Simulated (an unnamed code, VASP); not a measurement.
# Cross-check of SmTa between VASP and the unnamed code, part 2 of 2

Wanted: the spread between two codes on one cell, functional and k mesh. The cell is invented: As first built, before any earlier steps moved the atoms (in the runner's words): it takes the YZr structure with all of its atoms replaced by other elements, volume scaled by an estimate. It may not be a known or stable phase. The cell is taken from a series of VASP runs on this material, whose earlier steps may have relaxed, scaled or displaced it; both programs get it as it stands.

VASP 6.6.1 and the unnamed code.

So far: The structure; the unnamed code: relaxation of cell and atoms, PBE with D4.

In doubt: a part-filled 4f shell, where there is one, can sit in one of many states, so energies may not be the lowest and differences between runs may mislead; derivatives with an open 4f shell can jump between states, which bears on forces and vibrations.

### 3. VASP: relaxation of cell and atoms, PBE with D4

Level of this step: PBE with D4, spin-polarised from a ferromagnetic start (one magnetic atom a cell); plane waves and PAW (Ta_pv, Sm); invented cell (VASP).

The same cell, functional, mesh and smearing now go to VASP, with its own data sets and cutoff.

Lines of VASP's logs that name or quote its potential files are left out.

Contents of INCAR:

```
SYSTEM = SmTa
PREC = Accurate
ENCUT = 450
EDIFF = 1E-06
NELM = 100
ISMEAR = 1
SIGMA = 0.2
LREAL = .FALSE.
ALGO = Normal
GGA = PE
IVDW = 13
ISPIN = 2
MAGMOM = 0 5
LMAXMIX = 6
LORBIT = 11
LWAVE = .FALSE.
LCHARG = .FALSE.
IBRION = 2
NSW = 60
ISIF = 3
EDIFFG = -0.01
```

Contents of POSCAR:

```
SmTa
1.0
    3.0740551692      0.0000000000      0.0000000000
   -1.5370275846      2.6622102010      0.0000000000
    0.0000000000      0.0000000000      5.4277549609
Ta Sm
1 1
Direct
    0.3333333300      0.6666666700      0.0000000000
    0.6666666700      0.3333333300      0.5000000000
```

Contents of KPOINTS:

```
Automatic mesh
0
Gamma
7 7 4
0 0 0
```

Potentials, in the order of the species: Ta_pv and Sm (PBE family, release 64).

Run with:

```sh
> mpirun -np 1 vasp_std
```

Numbers of over 12 decimals in the logs are rounded to 6 here.

Output:

```text
[banner, memory and clock lines left out]
running    1 mpi-ranks, on    1 nodes
 distrk:  each k-point on    1 cores,    1 groups
 distr:  one band on    1 cores,    1 groups

 POSCAR found type information on POSCAR TaSm
 POSCAR found :  2 types and       2 ions
 LDA part: xc-table for (Slater+PW92), standard interpolation
 POSCAR, INCAR and KPOINTS ok, starting setup
 FFT: planning ... GRIDC
 FFT: planning ... GRID_SOFT
 FFT: planning ... GRID
 WAVECAR not read
 entering main loop
       N       E                     dE             d eps       ncg     rms          rms(c)
DAV:   1     0.157560239353E+03    0.15756E+03   -0.10723E+04  2484   0.485E+03
DAV:   2     0.481922640992E+01   -0.15274E+03   -0.14367E+03  2436   0.439E+02
DAV:   3    -0.176861494015E+02   -0.22505E+02   -0.21154E+02  3296   0.138E+02
DAV:   4    -0.200202640520E+02   -0.23341E+01   -0.22282E+01  3728   0.363E+01
DAV:   5    -0.202696283074E+02   -0.24936E+00   -0.23581E+00  3428   0.100E+01    0.421E+01
DAV:   6    -0.238621186047E+02   -0.35925E+01   -0.38870E+01  3380   0.560E+01    0.524E+01
DAV:   7    -0.258832767321E+02   -0.20212E+01   -0.78655E+01  3092   0.130E+02    0.189E+02
DAV:   8    -0.278020733546E+02   -0.19188E+01   -0.43438E+00  3560   0.164E+01    0.123E+02
DAV:   9    -0.194406307392E+02    0.83614E+01   -0.22747E+01  2808   0.106E+02    0.431E+01
DAV:  10    -0.197131533751E+02   -0.27252E+00   -0.25320E+00  3600   0.127E+01    0.130E+01
DAV:  11    -0.198212373817E+02   -0.10808E+00   -0.15062E-01  3536   0.674E+00    0.792E+00
DAV:  12    -0.198349398732E+02   -0.13702E-01   -0.54942E-02  3344   0.609E+00    0.666E+00
DAV:  13    -0.198760299489E+02   -0.41090E-01   -0.20267E-02  3700   0.298E+00    0.442E+00
DAV:  14    -0.199081564944E+02   -0.32127E-01   -0.29281E-02  3364   0.432E+00    0.245E+00
[...]
DAV:  19    -0.199051666943E+02    0.20477E-04   -0.54377E-04  3620   0.556E-01    0.516E-01
DAV:  20    -0.199051053275E+02    0.61367E-04   -0.16506E-04  3444   0.286E-01    0.524E-01
DAV:  21    -0.199051400867E+02   -0.34759E-04   -0.59403E-05  3264   0.212E-01    0.488E-01
DAV:  22    -0.199051180991E+02    0.21988E-04   -0.21364E-05  3152   0.146E-01    0.548E-01
DAV:  23    -0.199051195104E+02   -0.14112E-05   -0.67952E-06  2900   0.640E-02    0.559E-01
DAV:  24    -0.199051210509E+02   -0.15405E-05   -0.71144E-07  2000   0.160E-02    0.572E-01
DAV:  25    -0.199051161552E+02    0.48956E-05   -0.84061E-07  2064   0.228E-02    0.606E-01
DAV:  26    -0.199051161412E+02    0.13977E-07   -0.28090E-07  1416   0.724E-03
   1 F= -.20539902E+02 E0= -.20536940E+02  d E =-.205399E+02  mag=     5.5947
[... from here on, the cycles between the ionic steps are left out ...]
   2 F= -.20539942E+02 E0= -.20536930E+02  d E =-.399050E-04  mag=     5.5900
   3 F= -.20539942E+02 E0= -.20536935E+02  d E =-.404643E-04  mag=     5.5899
   4 F= -.20539954E+02 E0= -.20536931E+02  d E =-.116423E-04  mag=     5.5905
   5 F= -.20539979E+02 E0= -.20536921E+02  d E =-.369517E-04  mag=     5.5924
   6 F= -.20539998E+02 E0= -.20536874E+02  d E =-.557317E-04  mag=     5.5961
   7 F= -.20539992E+02 E0= -.20536833E+02  d E =-.502230E-04  mag=     5.5980
   8 F= -.20539998E+02 E0= -.20536856E+02  d E =-.554443E-04  mag=     5.5971
   9 F= -.20540000E+02 E0= -.20536871E+02  d E =-.574302E-04  mag=     5.5966
  10 F= -.20540017E+02 E0= -.20536889E+02  d E =-.175381E-04  mag=     5.5964
 ZBRENT: can't locate minimum, use default step
 trial-energy change:   -0.000018  1 .order   -0.000028   -0.000027   -0.000030
 step:   0.3297(harm=  0.3297)  dis= 0.00000  next Energy=   -20.540130 (dE=-0.131E-03)
 bond charge predicted
       N       E                     dE             d eps       ncg     rms          rms(c)
DAV:   1    -0.199069876420E+02   -0.25290E-02   -0.85277E-03  3100   0.229E+00    0.144E+00
DAV:   2    -0.202340506685E+02   -0.32706E+00   -0.37463E-01  3052   0.180E+01    0.135E+01
DAV:   3    -0.198980693320E+02    0.33598E+00   -0.27106E-01  2984   0.170E+01    0.463E-01
DAV:   4    -0.199036118400E+02   -0.55425E-02   -0.13277E-02  3408   0.987E-01    0.359E-01
DAV:   5    -0.199037245280E+02   -0.11269E-03   -0.10505E-03  3480   0.456E-01    0.120E-01
DAV:   6    -0.199037345800E+02   -0.10052E-04   -0.88227E-05  3232   0.109E-01    0.735E-02
DAV:   7    -0.199037401963E+02   -0.56163E-05   -0.21629E-05  3720   0.674E-02    0.689E-02
DAV:   8    -0.199037375118E+02    0.26845E-05   -0.46714E-06  2464   0.549E-02    0.531E-02
DAV:   9    -0.199037375781E+02   -0.66331E-07   -0.69497E-06  3084   0.428E-02
  11 F= -.20540051E+02 E0= -.20536946E+02  d E =-.512811E-04  mag=     5.5952
 curvature:  -0.26 expect dE=-0.175E-06 dE for cont linesearch -0.113E-07
 trial: gam=-0.00003 g(F)=  0.123E-44 g(S)=  0.671E-06 ort = 0.378E-05 (trialstep = 0.132E+00)
 search vector abs. value=  0.671E-06
 reached required accuracy - stopping structural energy minimisation
```

OUTCAR, selected parts (step 3):

```text
ion  position               nearest neighbor table
   1  0.333  0.667  0.000-   2 3.24   2 3.24   2 3.24   2 3.24   2 3.24   2 3.24
   2  0.667  0.333  0.500-   1 3.24   1 3.24   1 3.24   1 3.24   1 3.24   1 3.24

  LATTYP: Found a hexagonal cell.
 ALAT       =     3.0740551692
 C/A-ratio  =     1.7656660867

 Subroutine GETGRP returns: Found 12 space group operations
 (whereof 12 operations were pure point group operations)

The static configuration has the point symmetry D_3h.

 Found     24 irreducible k-points:

   k-points           NKPTS =     24   k-points in BZ     NKDIM =     24   number of bands    NBANDS=     20

   dimension x,y,z NGX =    24 NGY =   24 NGZ =   40
   dimension x,y,z NGXF=    48 NGYF=   48 NGZF=   80

   ENCUT  =  450.0 eV  33.07 Ry    5.75 a.u.   5.32  5.32  9.39*2*pi/ulx,y,z

   NELECT =      27.0000    total number of electrons

 k-points in reciprocal lattice and weights: Automatic mesh
   0.00000000  0.00000000  0.00000000       0.005
   0.14285714  0.00000000  0.00000000       0.031
   0.28571429  0.00000000  0.00000000       0.031
   0.42857143  0.00000000  0.00000000       0.031
   0.14285714  0.14285714  0.00000000       0.031
   0.28571429  0.14285714  0.00000000       0.061
   0.42857143  0.14285714  0.00000000       0.031
   0.28571429  0.28571429  0.00000000       0.031
   0.00000000  0.00000000  0.25000000       0.010
[...]
0.42857143  0.14285714  0.50000000       0.031
   0.28571429  0.28571429  0.50000000       0.031

 average (electrostatic) potential at core
       1 -37.9381       2 -39.4010

 E-fermi :   4.7986

 spin component 1
 k-point     1 :       0.0000    0.0000    0.0000
  band No.  band energies     occupation
    ...
     11       4.4200      1.01113
     12       4.5047      1.02898
     13       4.5047      1.02898
     14       4.6212      1.00909
     15       4.6212      1.00909
     16       4.8577      0.26153
     17       5.3506     -0.00034
     18       5.8437     -0.00000
     19       5.8437     -0.00000
     20       6.6252     -0.00000

 k-point     2 :       0.1429    0.0000    0.0000
  band No.  band energies     occupation
    ...
     12       4.4352      1.01379
     13       4.4718      1.02149
     14       4.5474      1.03531
     15       4.6000      1.02440
     16       4.6921      0.88755
     17       5.0944     -0.02858
     18       5.5322     -0.00000
     19       6.0925     -0.00000
     20       6.4224     -0.00000

 k-point     3 :       0.2857    0.0000    0.0000
  band No.  band energies     occupation
    ...
     13       4.4024      1.00850
     14       4.4258      1.01209
     15       4.6603      0.95697
     16       4.6672      0.94401
     17       4.7130      0.82809
     18       5.0128     -0.03100
     19       5.9718     -0.00000
     20       6.5901     -0.00000

 k-point     4 :       0.4286    0.0000    0.0000
  band No.  band energies     occupation
    ...
     13       4.3003      1.00120
     14       4.6631      0.95185
     15       4.6656      0.94705
     16       4.7082      0.84250
     17       4.7821      0.56946
     18       5.3876     -0.00013
     19       5.8437     -0.00000
     20       6.2917     -0.00000

 k-point     5 :       0.1429    0.1429    0.0000
  band No.  band energies     occupation
    ...
     14       4.5506      1.03542
     15       4.5976      1.02566
     16       4.6251      1.00532
     17       4.7113      0.83330
     18       4.7523      0.69037
     19       6.4096     -0.00000
     20       6.4330     -0.00000

 k-point     6 :       0.2857    0.1429    0.0000
  band No.  band energies     occupation
    ...
     13       4.2773      1.00071
     14       4.5173      1.03154
     15       4.6134      1.01566
     16       4.6170      1.01280
     17       4.7520      0.69152
     18       5.0791     -0.03169
     19       5.7475     -0.00000
     20       6.4585     -0.00000

  DFT-D4 for vdW energy calculation

  Edisp (eV):   -0.63631

  Total      -0.00333    -0.00333     0.00236     0.00000     0.00000     0.00000
  in kB      -0.12058    -0.12058     0.08540     0.00000     0.00000     0.00000
  external pressure =       -0.05 kB  Pullay stress =        0.00 kB

  energy-cutoff  :      450.00
  volume of cell :       44.30
      direct lattice vectors                 reciprocal lattice vectors
     3.067427014  0.000000000 -0.000000000     0.326006127  0.188219702  0.000000000
    -1.533713507  2.656470048  0.000000000    -0.000000000  0.376439403 -0.000000000
    -0.000000000  0.000000000  5.436850806     0.000000000 -0.000000000  0.183930006

 POSITION                                       TOTAL-FORCE (eV/Angst)
 -----------------------------------------------------------------------------------
     -0.00000      1.77098      0.00000        -0.000000     -0.000000      0.000000
      1.53371      0.88549      2.71843         0.000000      0.000000     -0.000000
 -----------------------------------------------------------------------------------
    total drift:                               -0.000022      0.000012      0.000000

  FREE ENERGIE OF THE ION-ELECTRON SYSTEM (eV)
  ---------------------------------------------------
  free  energy   TOTEN  =       -20.5400509214 eV

  energy  without entropy=      -20.5307369992  energy(sigma->0) =      -20.53694628

 reached required accuracy - stopping structural energy minimisation

 total charge
# of ion       s       p       d       f       tot
--------------------------------------------------
    1        0.383   6.103   2.240   0.000   8.726
    2        2.083   5.589   0.759   5.445  13.877
--------------------------------------------------
tot          2.466  11.692   2.999   5.445  22.603

 magnetization (x)
# of ion       s       p       d       f       tot
--------------------------------------------------
    1       -0.012  -0.007  -0.265   0.000  -0.285
    2        0.006  -0.075   0.233   5.365   5.530
--------------------------------------------------
tot         -0.006  -0.082  -0.032   5.365   5.245

[... 6 further parts left out ...]
```

Without U or exact exchange, f electrons of an open shell come out too delocalised. Dispersion corrections of this kind ignore metallic screening and tend to overbind metals.

### 4. Comparison

Known differences besides the potentials themselves: both relaxations stop at a tolerance, which leaves soft axes loose, and VASP keeps its plane-wave basis; the data sets hold 29 valence electrons in the unnamed code (default PAW (the set named soft_2) files) and 27 in VASP; the cutoff is 420 eV in the unnamed code and 450 eV in VASP; VASP leaves aspherical gradient terms in its spheres out (LASPH is not set), the unnamed code keeps them; the unnamed code adds a Pulay correction to the stress that steers its cell, VASP none; site moments are counted in spheres of each program's own size. Total energies have different zeros and are not compared.

Compared:

```
                                         quantity  unnamed  VASP  difference
                                      volume (Å³)   44.47  44.30     +0.39 %
edge a after relaxation, in the typed setting (Å)   3.080  3.067     +0.40 %
edge c after relaxation, in the typed setting (Å)   5.415  5.437     -0.41 %
                                total moment (μB)    5.54   5.60       -0.06
                               moment on Sm2 (μB)    5.67   5.53       +0.13
                               moment on Ta1 (μB)   -0.32  -0.28       -0.04
```

The walks stopped with 0.00 GPa left in the unnamed code and -0.01 GPa in VASP; each walk ends within a tolerance, so the volume difference is uncertain by about these residues over the bulk modulus, most in soft cells.

### 5. What came out

* difference in edge c after relaxation, in the typed setting (relaxation of cell and atoms, PBE with D4): -0.41 %

**Reading.** The difference in edge c after relaxation, in the typed setting is -0.41 % (relaxation of cell and atoms, PBE with D4), within the 1.2 % picked in this series as the mark of a large difference, as far as the stopping tolerances let one tell. How closely two codes agree says nothing of how well the functional describes the real material.

### Correction: LASPH was left off

The input of VASP's cell relaxation in step 3 doesn't set LASPH, which is off by default. Inside the PAW spheres, exchange and correlation then miss part of what the density's non-spherical shape contributes. That usually matters most for d and f shells, such as those of Ta and Sm, and VASP doesn't warn of it.

The rerun turns LASPH on. Its thresholds are tighter too, and the first input is also run with tightened thresholds, to tell their effect from the setting's. Changes to INCAR:

```diff
-EDIFF = 1E-06
+EDIFF = 1E-08
-NELM = 100
+NELM = 300
-NSW = 60
+NSW = 200
-EDIFFG = -0.01
+EDIFFG = -0.0035
+KPAR = 2
+LASPH = .TRUE.
```

KPAR shares the k points among the ranks. Started by `mpirun -np 2 vasp_std`, it ends with:

```text
DAV:  17    -0.199442348036E+02    0.81636E-07   -0.81188E-09  1804   0.450E-03    0.875E-04
DAV:  18    -0.199442347718E+02    0.31775E-07   -0.26773E-09  1280   0.176E-03    0.419E-04
DAV:  19    -0.199442347693E+02    0.24629E-08   -0.22353E-09  1140   0.101E-03
   5 F= -.20579945E+02 E0= -.20577041E+02  d E =-.439126E-04  mag=     5.5371
 curvature:  -0.57 expect dE=-0.170E-05 dE for cont linesearch -0.303E-06
 trial: gam=-0.11277 g(F)=  0.246E-43 g(S)=  0.299E-05 ort = 0.104E-04 (trialstep = 0.960E+00)
 search vector abs. value=  0.321E-05
 reached required accuracy - stopping structural energy minimisation
```

The runs of the test:

| run | LASPH | lattice constant a (Å) | lattice constant c (Å) | moment of the cell (μB) | largest atomic moment (μB) |
| --- | --- | --- | --- | --- | --- |
| first run | off | 3.067 | 5.437 | 5.596 | 5.530 |
| tighter thresholds | off | 3.068 | 5.432 | 5.592 | 5.528 |
| rerun | on | 3.078 | 5.408 | 5.537 | 5.508 |

The first run was on 1 MPI rank of AMD EPYC 7R43 (Zen 3), shared host. The new runs used another build of VASP 6.6.1, on 2 MPI ranks of AMD EPYC (Zen 4) in a virtual machine, shared host.

The lattice constant a goes from 3.067 to 3.078 Å (+0.3 %) and the lattice constant c goes from 5.437 to 5.408 Å (-0.5 %). An open f shell has many self-consistent states close together, and a small change of settings can tip a run from one into another. So part of these changes can be a change of state, and no run here is shown to hold the lowest.

Beside the unnamed code, whose run is unchanged (differences are the unnamed code less VASP):

| quantity | unnamed code | VASP, first | VASP, rerun | difference, first | difference, rerun |
| --- | --- | --- | --- | --- | --- |
| volume (Å³/atom) | 22.237 | 22.151 | 22.184 | +0.086 | +0.053 |
| moment of the cell (μB) | 5.538 | 5.596 | 5.537 | -0.058 | +0.001 |

The rerun lies closer to the unnamed code in every row.

[Lines on the potential files, build, host, timing and source positions are cut from VASP's logs without a mark.]

[Logs are printed without paths, hosts, clocks, repeated set-up lines and the standing remarks that a program may print on its own settings, such as how far it seeks lower states.]

[Hosts, paths, dates, database ids (printed as entryN), source tags and the programs' standing remarks are cut or masked in the printed files.]
